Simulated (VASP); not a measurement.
# AgOs4 (Im-3m) in VASP: further runs

The runs below take AgOs4 through single point, relaxation of cell and atoms, with PBE.

Program: VASP 6.6.1. These are calculated values, not measurements. Logs are shortened: lines on timing, memory, paths and dates and some standing lists are left out, and cuts for length are marked.

## Step 1: The cell of the first run

Symmetry: Im-3m, No. 229, cubic system. Conventional cell: a = 5.698 Å, b = 5.698 Å, c = 5.698 Å, α = 90.00°, β = 90.00°, γ = 90.00°. Within 3.3 Å of Ag (site symmetry m-3m) lie 8 Os at 2.47 Å. Os (site symmetry -3m) has 2 Ag at 2.47 Å and 6 Os at 2.85 Å within 3.3 Å.

## Step 2: Single point, PBE

The input, INCAR:

```
  ALGO = Normal
  EDIFF = 1E-7
  ENCUT = 520
  GGA = PE
  ISIF = 2
  ISMEAR = 0
  LASPH = True
  LCHARG = False
  LREAL = False
  LWAVE = False
  NBANDS = 30
  NELM = 100
  PREC = Accurate
  SIGMA = 0.1
```

The input, KPOINTS:

```
k-points
0
Gamma
  10 10 10
```

The input, POSCAR:

```
AgOs4
1.0
   -2.8491607775      2.8491607775      2.8491607775
    2.8491607775     -2.8491607775      2.8491607775
    2.8491607775      2.8491607775     -2.8491607775
Ag Os
1 4
Direct
    0.0000000000      0.0000000000      0.0000000000
    0.0000000000      0.0000000000      0.5000000000
    0.5000000000      0.0000000000      0.0000000000
    0.5000000000      0.5000000000      0.5000000000
    0.0000000000      0.5000000000      0.0000000000
```

Potentials or basis: VASP PAW PBE potentials, release 64 (Ag, Os).

On the command line:

```
cat potpaw_PBE.64/Ag/POTCAR potpaw_PBE.64/Os/POTCAR > POTCAR
mpirun -np 1 vasp_std > vasp.out
```

OUTCAR:

```text
EDIFF = 1E-7
   ENCUT = 520
   GGA = PE
   ISIF = 2
   ISMEAR = 0
   LASPH = True
   LREAL = False
   NELM = 100
   PREC = Accurate

 ion  position               nearest neighbor table
   1  0.000  0.000  0.000-   2 2.47   3 2.47   4 2.47   5 2.47   2 2.47   5 2.47   3 2.47   4 2.47

   2  0.000  0.000  0.500-   1 2.47   1 2.47   4 2.85   5 2.85   3 2.85   5 2.85   3 2.85   4 2.85

   3  0.500  0.000  0.000-   1 2.47   1 2.47   4 2.85   5 2.85   4 2.85   2 2.85   2 2.85   5 2.85

   4  0.500  0.500  0.500-   1 2.47   1 2.47   3 2.85   5 2.85   3 2.85   5 2.85   2 2.85   2 2.85

   5  0.000  0.500  0.000-   1 2.47   1 2.47   3 2.85   4 2.85   2 2.85   2 2.85   4 2.85   3 2.85

  LATTYP: Found a body centered cubic cell.
 ALAT       =     5.6983215550

  Lattice vectors:

 A1 = (  -2.8491607775,   2.8491607775,   2.8491607775)
 A2 = (   2.8491607775,  -2.8491607775,   2.8491607775)
 A3 = (   2.8491607775,   2.8491607775,  -2.8491607775)

Analysis of symmetry for initial positions (statically):
=====================================================================
 Subroutine PRICEL returns:
 Original cell was already a primitive cell.

 Routine SETGRP: Setting up the symmetry group for a
 body centered cubic supercell.

 Subroutine GETGRP returns: Found 48 space group operations
 (whereof 48 operations were pure point group operations)
 out of a pool of 48 trial point group operations.

The static configuration has the point symmetry O_h .

Analysis of symmetry for dynamics (positions and initial velocities):
=====================================================================
 Subroutine PRICEL returns:
 Original cell was already a primitive cell.

 Routine SETGRP: Setting up the symmetry group for a
 body centered cubic supercell.

 Subroutine GETGRP returns: Found 48 space group operations
 (whereof 48 operations were pure point group operations)
 out of a pool of 48 trial point group operations.

The dynamic configuration has the point symmetry O_h .

 Subroutine INISYM returns: Found 48 space group operations
 (whereof 48 operations are pure point group operations),
 and found     1 'primitive' translations

----------------------------------------------------------------------------------------

                                     Primitive cell

  volume of cell :      92.5147
[... 89 lines left out ...]
   ISPIN  =      1    spin polarized calculation?
   LNONCOLLINEAR =      F non collinear calculations
   LSORBIT =      F    spin-orbit coupling
   LASPH  =      T    aspherical Exc in radial PAW
   ENCUT  =  520.0 eV  38.22 Ry    6.18 a.u.   9.18  9.18  9.18*2*pi/ulx,y,z
   NELM   =    100;   NELMIN=  2; NELMDL= -5     # of ELM steps
   EDIFF  = 0.1E-06   stopping-criterion for ELM
   LREAL  =      F    real-space projection
   EDIFFG = 0.1E-05   stopping-criterion for IOM
   NSW    =      0    number of steps for IOM
   IBRION =     -1    ionic relax: 0-MD 1-quasi-New 2-CG
   NFREE  =      0    steps in history (QN), initial steepest desc. (CG)
   ISIF   =      2    stress and relaxation
   ISYM   =      2    0-nonsym 1-usesym 2-fastsym
   POTIM  = 0.5000    time-step for ionic-motion
   TEBEG  =    0.0;   TEEND  =   0.0 temperature during run
   PSTRESS=    0.0 pullay stress
   NELECT =      43.0000    total number of electrons
   NUPDOWN=      -1.0000    fix difference up-down
   EMIN   =  10.00;   EMAX   =-10.00  energy-range for DOS
   EFERMI =   0.00;   METHOD = LEGACY
   ISMEAR =     0;   SIGMA  =   0.10  broadening in eV -4-tet -1-fermi 0-gaus
   EFERMI_NEDOS =   21; number of points for ismear=-14 and -15
   IALGO  =     38    algorithm
   IMIX   =      4    mixing-type and parameters
     AMIX     =   0.40;   BMIX     =  1.00
     AMIX_MAG =   1.60;   BMIX_MAG =  1.00
  volume/ion in A,a.u.               =      18.50       124.86
  Fermi-wavevector in a.u.,A,eV,Ry     =   1.268121  2.396401 21.879949  1.608131
  Thomas-Fermi vector in A             =   2.401233
   LORBIT       =      0    0 simple, 1 ext, 2 COOP (PROOUT), +10 PAW based schemes
   GGA     = PE    functional components
   LHFCALC =     F    Hartree Fock is set to
   AEXX    =    0.0000 exact exchange contribution
   IVDW    =     0    specifies the selected vdW correction
   LEPSILON=     F    determine dielectric tensor
   LRPA    =     F    only Hartree local field effects (RPA)
 non-spin polarized calculation
 Gauss-broadening in eV      SIGMA  =   0.10
  energy-cutoff  :      520.00
  volume of cell :       92.51
 maximum number of plane-waves:      2503
 NGX is ok and might be reduce to    40
   NGX = 19   NGY = 19   NGZ = 19

 number of electron      42.9999999 magnetization

 Free energy of the ion-electron system (eV)
  ---------------------------------------------------
  ext. energy  EPLUGINS =         0.00000000
  ---------------------------------------------------
  free energy    TOTEN  =       -35.77457871 eV

  energy without entropy =      -35.72695342  energy(sigma->0) =      -35.75076606

 E-fermi :   5.9930     XC(G=0): -12.1280

 val. band max:        5.9928495528   @ k =  -0.4000  -0.4000   0.1000
 cond. band min:       5.9933072398   @ k =   0.2000   0.2000   0.0000
 fundamental gap:      0.0004576871
 Fermi energy:         5.9930303296

 k-point     1 :       0.0000    0.0000    0.0000
  band No.  band energies     occupation
      1      -2.7351      2.00000
      2      -2.0402      2.00000
      3      -2.0402      2.00000
      4      -2.0402      2.00000
      5      -1.5224      2.00000
      6      -1.5224      2.00000
[... 781 lines left out ...]
     29      10.1269      0.00000
     30      10.9946      0.00000

 [... further k-points ...]
[... 5 lines left out ...]
  --------------------------------------------------------------------------------------
  -------------------------------------------------------------------------------------
  Total       -0.3053862     -0.3053862     -0.3053862     -0.0000000      0.0000000     -0.0000000
  in kB       -5.2887020     -5.2887020     -5.2887020     -0.0000000      0.0000000     -0.0000000
  external PRESSURE =      -5.2887020 kB  Pullay stress =       0.0000000 kB

 VOLUME and BASIS-vectors are now :
 -----------------------------------------------------------------------------
  energy-cutoff  :      520.00
  volume of cell :       92.51
      direct lattice vectors                 reciprocal lattice vectors
    -2.849160777  2.849160777  2.849160777     0.000000000  0.175490272  0.175490272
     2.849160777 -2.849160777  2.849160777     0.175490272  0.000000000  0.175490272
     2.849160777  2.849160777 -2.849160777     0.175490272  0.175490272  0.000000000

 POSITION                                       TOTAL-FORCE (eV/Angst)
 -----------------------------------------------------------------------------------
      0.00000      0.00000      0.00000        -0.000000     -0.000000     -0.000000
      1.42458      1.42458     -1.42458        -0.000000     -0.000000     -0.000000
     -1.42458      1.42458      1.42458        -0.000000     -0.000000      0.000000
      1.42458      1.42458      1.42458         0.000000      0.000000     -0.000000
      1.42458     -1.42458      1.42458         0.000000      0.000000      0.000000
 -----------------------------------------------------------------------------------
    total drift:                                0.000000     -0.000000      0.000000

  FREE ENERGIE OF THE ION-ELECTRON SYSTEM (eV)
  ---------------------------------------------------
  free  energy   TOTEN  =       -35.7745787051 eV

  energy  without entropy=      -35.7269534229  energy(sigma->0) =      -35.75076606
```

It took 98 s on 1 thread of Intel Xeon 6975P-C (Granite Rapids), shared host; peak memory 0.29 GiB.

What came out:

| Quantity | Value |
| --- | --- |
| Free energy | -35.7746 eV |
| Pressure | -0.5 GPa |

Levels at points of the mesh, in eV from the Fermi level:
```tsv
k point	band 19	band 20	band 21	band 22	band 23	band 24
(0.00, 0.00, 0.00)	0.65	0.65	1.72	1.72	1.72	1.94
(0.50, 0.00, 0.00)	-1.08	-0.92	-0.62	-0.35	-0.14	-0.06
(0.50, 0.50, 0.50)	-0.69	-0.69	-0.69	0.11	0.11	0.56
```

Caveat: spin-orbit coupling is left out, which moves the levels of the heavy elements.

## Step 3: Relaxation of cell and atoms, PBE

This run uses another cell than the first one, of 18.47 Å³/atom, 0.998 times its volume.

The input, INCAR:

```
PREC = Accurate
ENCUT = 600
EDIFF = 1E-7
ISMEAR = 0
SIGMA = 0.1
LREAL = False
LASPH = True
NELM = 100
ALGO = Normal
ISIF = 3
LWAVE = False
LCHARG = False
GGA = PE
IBRION = 2
NSW = 100
EDIFFG = -0.01
```

The input, KPOINTS:

```
Automatic mesh
0
Gamma
  10 10 10
```

Changes to POSCAR since step 2:

```diff
@@ -2,5 +2,5 @@
 1.0
-   -2.8491607775      2.8491607775      2.8491607775
-    2.8491607775     -2.8491607775      2.8491607775
-    2.8491607775      2.8491607775     -2.8491607775
+   -2.8472500238      2.8472500238      2.8472500238
+    2.8472500238     -2.8472500238      2.8472500238
+    2.8472500238      2.8472500238     -2.8472500238
 Ag Os
```

Potentials or basis: VASP PAW PBE potentials, release 64 (Ag, Os).

On the command line:

```
cat potpaw_PBE.64/Ag/POTCAR potpaw_PBE.64/Os/POTCAR > POTCAR
mpirun -np 1 vasp_std > vasp.out
```

It took 4.4 min on 1 thread of Intel Xeon 6975P-C (Granite Rapids), shared host; peak memory 0.31 GiB.

The run converged. Its results:

```yaml
Free_energy: -35.7751 eV
Pressure_after_relaxing: -0.1 GPa
```

Final structure:
```
Ag Os
1.0
    -2.84725    2.84725    2.84725
     2.84725   -2.84725    2.84725
     2.84725    2.84725   -2.84725
Ag Os
1 4
Direct
  0.00000 0.00000 0.00000
  0.00000 0.00000 0.50000
  0.50000 0.00000 0.00000
  0.50000 0.50000 0.50000
  0.00000 0.50000 0.00000
```

Levels at points of the mesh, in eV from the Fermi level:
| k point | band 17 | band 18 | band 19 | band 20 | band 21 | band 22 | band 23 | band 24 | band 25 |
| --- | --- | --- | --- | --- | --- | --- | --- | --- | --- |
| (0.00, 0.00, 0.00) | -0.34 | 0.65 | 0.65 | 0.65 | 1.72 | 1.72 | 1.72 | 1.94 | 1.94 |
| (0.50, 0.00, 0.00) | -1.54 | -1.31 | -1.08 | -0.92 | -0.62 | -0.35 | -0.14 | -0.06 | 0.31 |
| (0.50, 0.50, 0.50) | -1.21 | -1.21 | -0.70 | -0.70 | -0.70 | 0.10 | 0.10 | 0.56 | 1.41 |

Caveat: the relaxation stopped at its first step, so nothing moved; the bands computed are all filled at some k points, so no gap is given; spin-orbit coupling is left out, which moves the levels of the heavy elements.

Refining the calculation:

There is a warning in the output of one of the VASP runs behind these results (AgOs4, PBE, 10×10×10 mesh):

```
Your highest band is occupied at some k-points! Unless you are
performing a calculation for an insulator or semiconductor, without
unoccupied bands, you have included TOO FEW BANDS!! Please increase
the parameter NBANDS in file INCAR to ensure that the highest band
is unoccupied at all k-points. It is always recommended to include
a few unoccupied bands to accelerate the convergence of
molecular-dynamics runs (even for insulators or semiconductors),
since the presence of unoccupied bands improves wavefunction
prediction and helps to suppress 'band-crossings'.
```

With 25 bands the highest one wasn't always empty. A run without an empty band can't tell whether further states should be occupied, and if they should, its results are off.

So the calculation was run again with this line in the INCAR, all else as before:

```
NBANDS = 35
```

The warning no longer appears.

|  | first run | second run |
| --- | --- | --- |
| energy per atom, σ → 0 (eV) | -7.1504 | -7.1506 |
| relaxed volume per atom (Å³) | 18.47 | 18.47 |

Here the values hardly move, which could only be known by checking.

Both runs used VASP 6.6.1, the later one in a build with local bug fixes. The second took 108 s on one core of an Intel Xeon 6975P-C, on a shared host.
